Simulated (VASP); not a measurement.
# MoS2: a GW gap and what it depends on, part 2 of 2

How far does the GW correction to the gap of MoS2 depend on the settings? The starting structure is a measured crystal structure from the Crystallography Open Database. The atoms were first relaxed with LDA in that cell, in a run that isn't shown, and the relaxed structure is the one below.

VASP 6.6.1.

Results so far: G0W0 (response cutoff 100 eV, 6×6×1 mesh) 1.36 eV; G0W0 (response cutoff 160 eV, 6×6×1 mesh) 1.41 eV.

The database entry behind the starting cell differs from later determinations by our own check (about 0.3 % long), so it need not match the best structure at ambient conditions.

## 4. GW0 with iterated eigenvalues (response cutoff 160 eV, 6×6×1 mesh)

Level of this step: evGW0 on LDA; plane waves and PAW (Mo_sv_GW, S_GW) (VASP).

It reads the orbitals and their derivatives (WAVECAR and WAVEDER) of a run with the empty bands, which follows a ground-state run; neither is shown.

File INCAR:

```
SYSTEM = MoS2
PREC = Accurate
ENCUT = 370
ISMEAR = 0
SIGMA = 0.01
LREAL = .FALSE.
GGA = CA
NBANDS = 496
LASPH = .TRUE.
ALGO = EVGW0
NELMGW = 4
ENCUTGW = 160
NOMEGA = 40
PRECFOCK = Fast
NBANDSGW = 48
LWAVE = .FALSE.
LCHARG = .FALSE.
```

File POSCAR:

```
MoS2
1.0
    3.1690000000      0.0000000000      0.0000000000
   -1.5845000000      2.7444345046      0.0000000000
    0.0000000000      0.0000000000     12.3240000000
Mo S
2 4
Direct
    0.6666666667      0.3333333333      0.7500000000
    0.3333333333      0.6666666667      0.2500000000
    0.6666666667      0.3333333333      0.3750242501
    0.3333333333      0.6666666667      0.8750242501
    0.6666666667      0.3333333333      0.1249757499
    0.3333333333      0.6666666667      0.6249757499
```

File KPOINTS:

```
Automatic mesh
0
Gamma
6 6 1
0 0 0
```

The projector-augmented-wave data sets are Mo_sv_GW and S_GW (LDA family, release 64).

Command:

```bash
$ mpirun -np 16 vasp_std
```

What it wrote:

```text
[banner, memory and clock lines left out]
running   16 mpi-ranks, on    1 nodes
[...]
[... a notice as in an earlier step ...]

 [... a notice as in an earlier step ...]

 LDA part: xc-table for (Slater(with rela. corr.)+CA(PZ))
 , standard interpolation
 found WAVECAR, reading the header
 POSCAR, INCAR and KPOINTS ok, starting setup
[...]
reading WAVECAR
 the WAVECAR file was read successfully
 initial charge from wavefunction
 available memory per node:     17.67 GB, setting MAXMEM to     18099

 The Fermi energy was updated, please check that it is located mid-gap
 values below the HOMO (VB) or above the LUMO (CB) will cause erroneous energies
 E-fermi :   7.7382

 calculate exact exchange contribution
 the WAVEDER file was read successfully
 [... a notice as in an earlier step ...]

energies w=
    0.000    0.000    1.110    0.000    2.214    0.000    3.304    0.000
    4.377    0.000    5.429    0.000    6.458    0.000    7.464    0.000
[...]
total number of BLAS operations       7014.80 Gflops
NQ=   3    0.3333   -0.0000    0.0000,
|.........|.........|.........|.........|.........|.........|.........|.........
[... 14 lines left out ...]
NQ=   7    0.3333    0.3333    0.0000,
|.........|.........|.........|.........|.........|.........|.........|.........
 performed      13871000 updates of chi_q(r,r)
 total number of BLAS operations      26904.46 Gflops
 resolving degeneracies of screened two electron integrals

 calculate QP shifts <psi_nk| G(iteration)W_0 |psi_nk>: iteration 4
 entering main loop
```

Run time: 11 min. Hardware: 16 MPI ranks of Intel Xeon Platinum 8488C (Sapphire Rapids), shared host; peak memory 6.6 GiB; 3 h of CPU time.

From OUTCAR (step 4):

```text
 QP shifts <psi_nk| G(iteration)W_0 |psi_nk>: iteration 2
 k-point   1 :       0.0000    0.0000    0.0000
  band No. old QP-enery  QP-energies   sigma(KS)   T+V_ion+V_H  V^pw_x(r,r')   Z            occupation Imag(sigma)
    ...
     23       4.8661       4.8453     -16.4562      21.2950     -17.7772       0.7647       2.0000       0.2987
     24       5.6261       5.5685     -14.4498      20.0007     -16.2102       0.7657       2.0000       0.3221
     25       6.1035       6.1190     -15.4124      21.5361     -16.2608       0.7657       2.0000       0.2542
     26       7.3053       7.3263     -16.4094      23.7422     -16.7504       0.7617       2.0000       0.1759
     27       9.9494      10.0382     -15.0329      25.0982     -10.8581       0.7667       0.0000      -0.3297
     28       9.9494      10.0382     -15.0329      25.0982     -10.8581       0.7667       0.0000      -0.3297
     29       9.9636      10.0526     -14.9465      25.0261     -10.7435       0.7669       0.0000      -0.3326
     30       9.9636      10.0526     -14.9465      25.0261     -10.7435       0.7669       0.0000      -0.3326
    ...

 QP shifts <psi_nk| G(iteration)W_0 |psi_nk>: iteration 3
 k-point   1 :       0.0000    0.0000    0.0000
  band No. old QP-enery  QP-energies   sigma(KS)   T+V_ion+V_H  V^pw_x(r,r')   Z            occupation Imag(sigma)
    ...
     23       4.8453       4.8416     -16.4546      21.2950     -17.7772       0.7651       2.0000       0.2986
     24       5.5685       5.5606     -14.4425      20.0007     -16.2102       0.7662       2.0000       0.3234
     25       6.1190       6.1230     -15.4119      21.5361     -16.2608       0.7661       2.0000       0.2545
     26       7.3263       7.3309     -16.4098      23.7422     -16.7504       0.7619       2.0000       0.1764
     27      10.0382      10.0513     -15.0429      25.0982     -10.8581       0.7689       0.0000      -0.3304
     28      10.0382      10.0513     -15.0429      25.0982     -10.8581       0.7689       0.0000      -0.3304
     29      10.0526      10.0657     -14.9564      25.0261     -10.7435       0.7689       0.0000      -0.3334
     30      10.0526      10.0657     -14.9564      25.0261     -10.7435       0.7689       0.0000      -0.3334
    ...

 QP shifts <psi_nk| G(iteration)W_0 |psi_nk>: iteration 4
 k-point   1 :       0.0000    0.0000    0.0000
  band No. old QP-enery  QP-energies   sigma(KS)   T+V_ion+V_H  V^pw_x(r,r')   Z            occupation Imag(sigma)
    ...
     23       4.8416       4.8408     -16.4545      21.2950     -17.7772       0.7651       2.0000       0.2986
     24       5.5606       5.5593     -14.4417      20.0007     -16.2102       0.7662       2.0000       0.3236
     25       6.1230       6.1236     -15.4123      21.5361     -16.2608       0.7661       2.0000       0.2545
     26       7.3309       7.3316     -16.4103      23.7422     -16.7504       0.7620       2.0000       0.1764
     27      10.0513      10.0532     -15.0445      25.0982     -10.8581       0.7690       0.0000      -0.3306
     28      10.0513      10.0532     -15.0445      25.0982     -10.8581       0.7690       0.0000      -0.3306
     29      10.0657      10.0676     -14.9580      25.0261     -10.7435       0.7690       0.0000      -0.3335
     30      10.0657      10.0676     -14.9580      25.0261     -10.7435       0.7690       0.0000      -0.3335
    ...

[... 3 parts as in an earlier step ...]

[... 1 further part left out ...]
[key lines of the parts left out:]
E-fermi :   7.7382
```

GW0 with iterated eigenvalues (response cutoff 160 eV, 6×6×1 mesh): the quasiparticle gap on this mesh is 1.478 eV, +0.653 eV from the LDA gap on the same points, with 496 bands.

## 5. G0W0 (response cutoff 100 eV, 6×6×2 mesh)

It reads the orbitals and their derivatives (WAVECAR and WAVEDER) of a run with the empty bands, which follows a ground-state run; neither is shown.

INCAR, as its differences from that of step 4:

```diff
@@ -7,7 +7,7 @@
 GGA = CA
-NBANDS = 496
+NBANDS = 256
 LASPH = .TRUE.
 ALGO = EVGW0
-NELMGW = 4
-ENCUTGW = 160
+NELMGW = 1
+ENCUTGW = 100
 NOMEGA = 40
```

POSCAR is that of step 4.

File KPOINTS:

```
Automatic mesh
0
Gamma
6 6 2
0 0 0
```

Command:

```bash
$ mpirun -np 16 vasp_std
```

What it wrote:

```text
[banner, memory and clock lines left out]
running   16 mpi-ranks, on    1 nodes
[...]
[... a notice as in an earlier step ...]

 [... a notice as in an earlier step ...]

 LDA part: xc-table for (Slater(with rela. corr.)+CA(PZ))
 , standard interpolation
 found WAVECAR, reading the header
 POSCAR, INCAR and KPOINTS ok, starting setup
[...]
reading WAVECAR
 the WAVECAR file was read successfully
 initial charge from wavefunction
 available memory per node:     18.05 GB, setting MAXMEM to     18487

 The Fermi energy was updated, please check that it is located mid-gap
 values below the HOMO (VB) or above the LUMO (CB) will cause erroneous energies
 E-fermi :   7.7363

 calculate exact exchange contribution
 the WAVEDER file was read successfully
 [... a notice as in an earlier step ...]

energies w=
    0.000    0.000    1.110    0.000    2.213    0.000    3.304    0.000
    4.377    0.000    5.429    0.000    6.458    0.000    7.463    0.000
[...]
total number of BLAS operations       8583.20 Gflops
NQ=  10    0.3333   -0.0000    0.5000,
|.........|.........|.........|.........|.........|.........|.........|.........
 performed      19861000 updates of chi_q(r,r)
 total number of BLAS operations       9677.50 Gflops
NQ=  11    0.5000   -0.0000    0.5000,
|.........|.........|.........|.........|.........|.........|.........|.........
 performed      21557000 updates of chi_q(r,r)
 total number of BLAS operations      10408.08 Gflops
NQ=  12    0.1667    0.1667    0.5000,
|.........|.........|.........|.........|.........|.........|.........|.........
 performed      23892000 updates of chi_q(r,r)
 total number of BLAS operations      11448.79 Gflops
NQ=  13    0.3333    0.1667    0.5000,
|.........|.........|.........|.........|.........|.........|.........|.........
 performed      26522000 updates of chi_q(r,r)
 total number of BLAS operations      12722.33 Gflops
NQ=  14    0.3333    0.3333    0.5000,
|.........|.........|.........|.........|.........|.........|.........|.........
 performed      27972000 updates of chi_q(r,r)
 total number of BLAS operations      13424.77 Gflops
 resolving degeneracies of screened two electron integrals

 calculate QP shifts <psi_nk| G(iteration)W_0 |psi_nk>: iteration 1
 entering main loop
```

Elapsed: 5.3 min, on 16 MPI ranks; peak memory 5 GiB; 85 min of CPU time.

From OUTCAR (step 5):

```text
 QP shifts <psi_nk| G(iteration)W_0 |psi_nk>: iteration 1
 for sc-GW calculations column KS-energies equals QP-energies in previous step
 and V_xc(KS)=  KS-energies - (<T + V_ion + V_H > + <T+V_H+V_ion>^1  + <V_x>^1)
 k-point   1 :       0.0000    0.0000    0.0000
  band No.  KS-energies  QP-energies   sigma(KS)   V_xc(KS)     V^pw_x(r,r')   Z            occupation Imag(sigma)
    ...
     23       4.9978       5.1078     -16.1484     -16.2927     -17.7534       0.7623       2.0000       0.2937
     24       6.1005       5.8758     -14.1876     -13.8949     -16.1328       0.7677       2.0000       0.2942
     25       6.1306       6.2925     -15.1950     -15.4070     -16.2491       0.7637       2.0000       0.2422
     26       7.3235       7.5374     -16.1353     -16.4172     -16.7659       0.7587       2.0000       0.1586
     27       9.3437      10.1952     -14.6407     -15.7517     -10.8456       0.7664       0.0000      -0.3292
     28       9.3437      10.1952     -14.6407     -15.7517     -10.8456       0.7664       0.0000      -0.3292
     29       9.3650      10.2090     -14.5575     -15.6583     -10.7387       0.7667       0.0000      -0.3319
     30       9.3650      10.2090     -14.5575     -15.6583     -10.7387       0.7667       0.0000      -0.3319
    ...

[... 1 part as in an earlier step ...]

[... 2 further parts left out ...]
[key lines of the parts left out:]
E-fermi :   7.7363
```

G0W0 (response cutoff 100 eV, 6×6×2 mesh): the quasiparticle gap on this mesh is 1.374 eV, +0.549 eV from the LDA gap on the same points, with 256 bands.

## 6. G0W0 (response cutoff 100 eV, 6×6×1 mesh, 6 empty bands)

It reads the orbitals and their derivatives (WAVECAR and WAVEDER) of a run with the empty bands, which follows a ground-state run; neither is shown.

INCAR, as its differences from that of step 5:

```diff
@@ -7,3 +7,3 @@
 GGA = CA
-NBANDS = 256
+NBANDS = 32
 LASPH = .TRUE.
@@ -14,3 +14,3 @@
 PRECFOCK = Fast
-NBANDSGW = 48
+NBANDSGW = 32
 LWAVE = .FALSE.
```

POSCAR is that of step 5.

File KPOINTS:

```
Automatic mesh
0
Gamma
6 6 1
0 0 0
```

Command:

```bash
$ mpirun -np 16 vasp_std
```

What it wrote:

```text
[banner, memory and clock lines left out]
running   16 mpi-ranks, on    1 nodes
[...]
[... a notice as in an earlier step ...]

 [... a notice as in an earlier step ...]

 LDA part: xc-table for (Slater(with rela. corr.)+CA(PZ))
 , standard interpolation
 found WAVECAR, reading the header
 POSCAR, INCAR and KPOINTS ok, starting setup
[...]
reading WAVECAR
 the WAVECAR file was read successfully
 initial charge from wavefunction
 available memory per node:     17.80 GB, setting MAXMEM to     18223

 The Fermi energy was updated, please check that it is located mid-gap
 values below the HOMO (VB) or above the LUMO (CB) will cause erroneous energies
 E-fermi :   7.7382

 calculate exact exchange contribution
 the WAVEDER file was read successfully
 [... a notice as in an earlier step ...]

energies w=
    0.000    0.000    1.110    0.000    2.213    0.000    3.304    0.000
    4.377    0.000    5.429    0.000    6.458    0.000    7.463    0.000
[...]
total number of BLAS operations         52.30 Gflops
NQ=   3    0.3333   -0.0000    0.0000,
|.........|.........|.........|.........|.........|.........|.........|.........
 performed        169000 updates of chi_q(r,r)
 total number of BLAS operations         87.48 Gflops
NQ=   4    0.5000   -0.0000    0.0000,
|.........|.........|.........|.........|.........|.........|.........|.........
 performed        215000 updates of chi_q(r,r)
 total number of BLAS operations        108.35 Gflops
NQ=   5    0.1667    0.1667    0.0000,
|.........|.........|.........|.........|.........|.........|.........|.........
 performed        287000 updates of chi_q(r,r)
 total number of BLAS operations        142.12 Gflops
NQ=   6    0.3333    0.1667    0.0000,
|.........|.........|.........|.........|.........|.........|.........|.........
 performed        371000 updates of chi_q(r,r)
 total number of BLAS operations        180.62 Gflops
NQ=   7    0.3333    0.3333    0.0000,
|.........|.........|.........|.........|.........|.........|.........|.........
 performed        406000 updates of chi_q(r,r)
 total number of BLAS operations        197.12 Gflops
 resolving degeneracies of screened two electron integrals

 calculate QP shifts <psi_nk| G(iteration)W_0 |psi_nk>: iteration 1
 entering main loop
```

Elapsed: 25 s, on 16 MPI ranks; peak memory 3.4 GiB.

OUTCAR, selected parts (step 6):

```text
 QP shifts <psi_nk| G(iteration)W_0 |psi_nk>: iteration 1
 for sc-GW calculations column KS-energies equals QP-energies in previous step
 and V_xc(KS)=  KS-energies - (<T + V_ion + V_H > + <T+V_H+V_ion>^1  + <V_x>^1)
 k-point   1 :       0.0000    0.0000    0.0000
  band No.  KS-energies  QP-energies   sigma(KS)   V_xc(KS)     V^pw_x(r,r')   Z            occupation Imag(sigma)
    ...
     23       5.0009       6.2418     -14.6659     -16.2942     -17.7772       0.7621       2.0000       0.5440
     24       6.1049       6.6818     -13.1523     -13.8958     -16.2102       0.7760       2.0000       0.4781
     25       6.1318       7.2938     -13.8487     -15.4043     -16.2608       0.7470       2.0000       0.4724
     26       7.3258       8.5836     -14.7316     -16.4163     -16.7504       0.7466       2.0000       0.3545
     27       9.3471      12.4286     -11.9381     -15.7511     -10.8581       0.8081       0.0000      -0.1683
     28       9.3471      12.4286     -11.9381     -15.7511     -10.8581       0.8081       0.0000      -0.1683
     29       9.3685      12.4519     -11.8470     -15.6577     -10.7435       0.8092       0.0000      -0.1767
     30       9.3685      12.4519     -11.8470     -15.6577     -10.7435       0.8092       0.0000      -0.1767
    ...

[... 1 part as in an earlier step ...]

[... 2 further parts left out ...]
[key lines of the parts left out:]
E-fermi :   7.7382
```

G0W0 (response cutoff 100 eV, 6×6×1 mesh, 6 empty bands): the quasiparticle gap on this mesh is 1.770 eV, +0.946 eV from the LDA gap on the same points, with 32 bands.

## 7. Comparison

| run | LDA gap on the mesh (eV) | GW gap (eV) | correction (eV) | bands |
| --- | --- | --- | --- | --- |
| G0W0 (response cutoff 100 eV, 6×6×1 mesh) | 0.825 | 1.364 | 0.539 | 256 |
| G0W0 (response cutoff 160 eV, 6×6×1 mesh) | 0.825 | 1.406 | 0.581 | 496 |
| GW0 with iterated eigenvalues (response cutoff 160 eV, 6×6×1 mesh) | 0.825 | 1.478 | 0.653 | 496 |
| G0W0 (response cutoff 100 eV, 6×6×2 mesh) | 0.826 | 1.374 | 0.549 | 256 |
| G0W0 (response cutoff 100 eV, 6×6×1 mesh, 6 empty bands) | 0.825 | 1.77 | 0.946 | 32 |

## 8. Outcome

* gap, G0W0 (response cutoff 100 eV, 6×6×1 mesh): 1.364 eV
* gap, G0W0 (response cutoff 160 eV, 6×6×1 mesh): 1.406 eV
* gap, GW0 with iterated eigenvalues (response cutoff 160 eV, 6×6×1 mesh): 1.478 eV
* gap, G0W0 (response cutoff 100 eV, 6×6×2 mesh): 1.374 eV
* gap, G0W0 (response cutoff 100 eV, 6×6×1 mesh, 6 empty bands): 1.770 eV

What this shows: The correction to the LDA gap of MoS2 is +0.539 eV at a response cutoff of 100 eV, +0.581 eV at a response cutoff of 160 eV. The number of bands rises with the cutoff. On a 6×6×2 mesh in place of 6×6×1 the correction is +0.549 eV against +0.539 eV. Iterating the eigenvalues in G raises the gap by +0.072 eV. With 6 empty bands alone, a slip made on purpose, the correction is +0.946 eV against +0.539 eV. Errors of the two band edges can cancel in a gap, so a value close to the better runs would prove nothing. VASP warns in its log that the frequency grid doesn't suit these quasiparticle energies and asks for more k-points, so these gaps are no firm results. From a response cutoff of 100 to 160 eV the correction still moves by +0.042 eV, so cutoff and bands aren't shown to be converged. The LDA gap along the bands, from another run on this structure, is 0.841 eV. On the 6×6×1 mesh it is 0.825 eV, so this mesh comes close to the edges. On the 6×6×2 mesh it is 0.826 eV, so this mesh comes close to the edges. Further runs on this material are not shown.

## Going back to the frequency grid

One thing was left open. The log of the run of step 4 says:

```text
 -----------------------------------------------------------------------------
|                                                                             |
|           W    W    AA    RRRRR   N    N  II  N    N   GGGG   !!!           |
|           W    W   A  A   R    R  NN   N  II  NN   N  G    G  !!!           |
|           W    W  A    A  R    R  N N  N  II  N N  N  G       !!!           |
|           W WW W  AAAAAA  RRRRR   N  N N  II  N  N N  G  GGG   !            |
|           WW  WW  A    A  R   R   N   NN  II  N   NN  G    G                |
|           W    W  A    A  R    R  N    N  II  N    N   GGGG   !!!           |
|                                                                             |
|     Automatic setting of frequency mesh for GW failed. Frequency mesh       |
|     properly not suitable for determining QP energies. Consider             |
|     increasing number of kpoints.                                           |
|                                                                             |
 -----------------------------------------------------------------------------
```

The input set NOMEGA = 40 and nothing else about the grid, which reaches 383 eV with a spacing of 0.95 eV near 10 eV. Its first step, 1.11 eV, is too large beside a starting gap of 0.82 eV. The warning suggests more k points, but the grid itself can be refined on the same mesh. Unless CSHIFT is set, fewer frequencies also mean a wider broadening of the response, and a wide broadening shifts the quasiparticle levels.

The rerun takes more frequencies, sets the end of the grid's dense part (OMEGAMAX), and fixes CSHIFT so that grid and broadening can be tested one at a time. After a fresh ground state and empty bands, the GW step runs with these changes:

```diff
-NOMEGA = 40
+NOMEGA = 384
+MAXMEM = 1400
+OMEGAMAX = 30
+CSHIFT = 0.2
```

MAXMEM only caps each rank's memory. Started by `mpirun -np 31 vasp_std`, it gives these band edges in OUTCAR:

```text
 k-point   1 :       0.0000    0.0000    0.0000
  band No. old QP-enery  QP-energies   sigma(KS)   T+V_ion+V_H  V^pw_x(r,r')   Z            occupation Imag(sigma)
    ...
     26       7.3834       7.3855     -16.3560      23.7422     -16.7504       0.7426       2.0000       0.0170
    ...
 k-point   5 :       0.1667    0.1667    0.0000
  band No. old QP-enery  QP-energies   sigma(KS)   T+V_ion+V_H  V^pw_x(r,r')   Z            occupation Imag(sigma)
    ...
     27       8.6743       8.6773     -14.5993      23.2776     -10.6277       0.7463       0.0000      -0.0395
```

All runs of the test:

| run | NOMEGA | OMEGAMAX (eV) | CSHIFT (eV) | spacing near 10 eV (eV) | grid warning | gap (eV) | wall time |
| --- | --- | --- | --- | --- | --- | --- | --- |
| first run | 40 | default | default | 0.95 | yes | 1.478 | 11 min |
| the same again | 40 | default | default | 0.95 | yes | 1.478 | 14 min |
| test | 192 | 30 | 0.4 | 0.31 | no | 1.304 | 19 min |
| test | 192 | 30 | 0.2 | 0.31 | no | 1.291 | 19 min |
| rerun | 384 | 30 | 0.2 | 0.15 | no | 1.292 | 27 min |

Doubling the grid from 192 to 384 points moves the gap by 1 meV, and the warning is gone. Halving the broadening from 0.4 to 0.2 eV moves it by 13 meV. So the frequency integration is now good to about 0.02 eV. The first run was on 16 MPI ranks of Intel Xeon Platinum 8488C (Sapphire Rapids), shared host. The new runs used another build of VASP 6.6.1, on 31 MPI ranks of AMD EPYC (Zen 3) in a virtual machine, shared host.

Each of these GW runs was repeated in this way:

| run | first gap (eV) | rerun (eV) | change (eV) | direct gap (eV) | NOMEGA | last doubling (eV) | wall time, on various hosts |
| --- | --- | --- | --- | --- | --- | --- | --- |
| G0W0 on LDA, 32 bands, ENCUTGW 100 eV, 6×6×1 mesh (step 6) | 1.770 | 1.489 | -0.281 | 2.387 → 2.215 | 40 → 768 | +0.003 | 25 s (16 ranks) → 2.1 min (8 ranks) |
| G0W0 on LDA, 256 bands, ENCUTGW 100 eV, 6×6×1 mesh | 1.364 | 1.190 | -0.174 | 2.189 → 2.024 | 40 → 384 | -0.001 | 85 s (16 ranks) → 4.2 min (8 ranks) |
| G0W0 on LDA, 496 bands, ENCUTGW 160 eV, 6×6×1 mesh | 1.406 | 1.235 | -0.171 | 2.196 → 2.027 | 40 → 384 | +0.002 | 3 min (16 ranks) → 11 min (16 ranks) |
| evGW0 on LDA, 496 bands, ENCUTGW 160 eV, 6×6×1 mesh (step 4) | 1.478 | 1.292 | -0.186 | 2.266 → 2.080 | 40 → 384 | +0.001 | 11 min (16 ranks) → 27 min (31 ranks) |
| G0W0 on LDA, 256 bands, ENCUTGW 100 eV, 6×6×2 mesh (step 5) | 1.374 | 1.196 | -0.179 | 2.208 → 2.036 | 40 → 384 | 0.000 | 5.3 min (16 ranks) → 8.8 min (16 ranks) |

The coarse grids put every gap too high, by 0.17 to 0.28 eV. The reruns' values replace them. The error isn't the same in every run: differences between these gaps change by up to 0.11 eV, so comparisons between the runs should be read from the reruns too. Any other number above that rests on the quasiparticle levels is still that of the coarse grid. Convergence in the bands, the response cutoff and the k mesh is a separate matter, which this test doesn't settle.

[Lines on the potential files, build, host, timing and source positions are cut from VASP's logs without a mark.]

[Logs are printed without paths, hosts, clocks, repeated set-up lines and the standing remarks that a program may print on its own settings, such as how far it seeks lower states.]

[Hosts, paths, dates, database ids (printed as entryN), source tags and the programs' standing remarks are cut or masked in the printed files.]
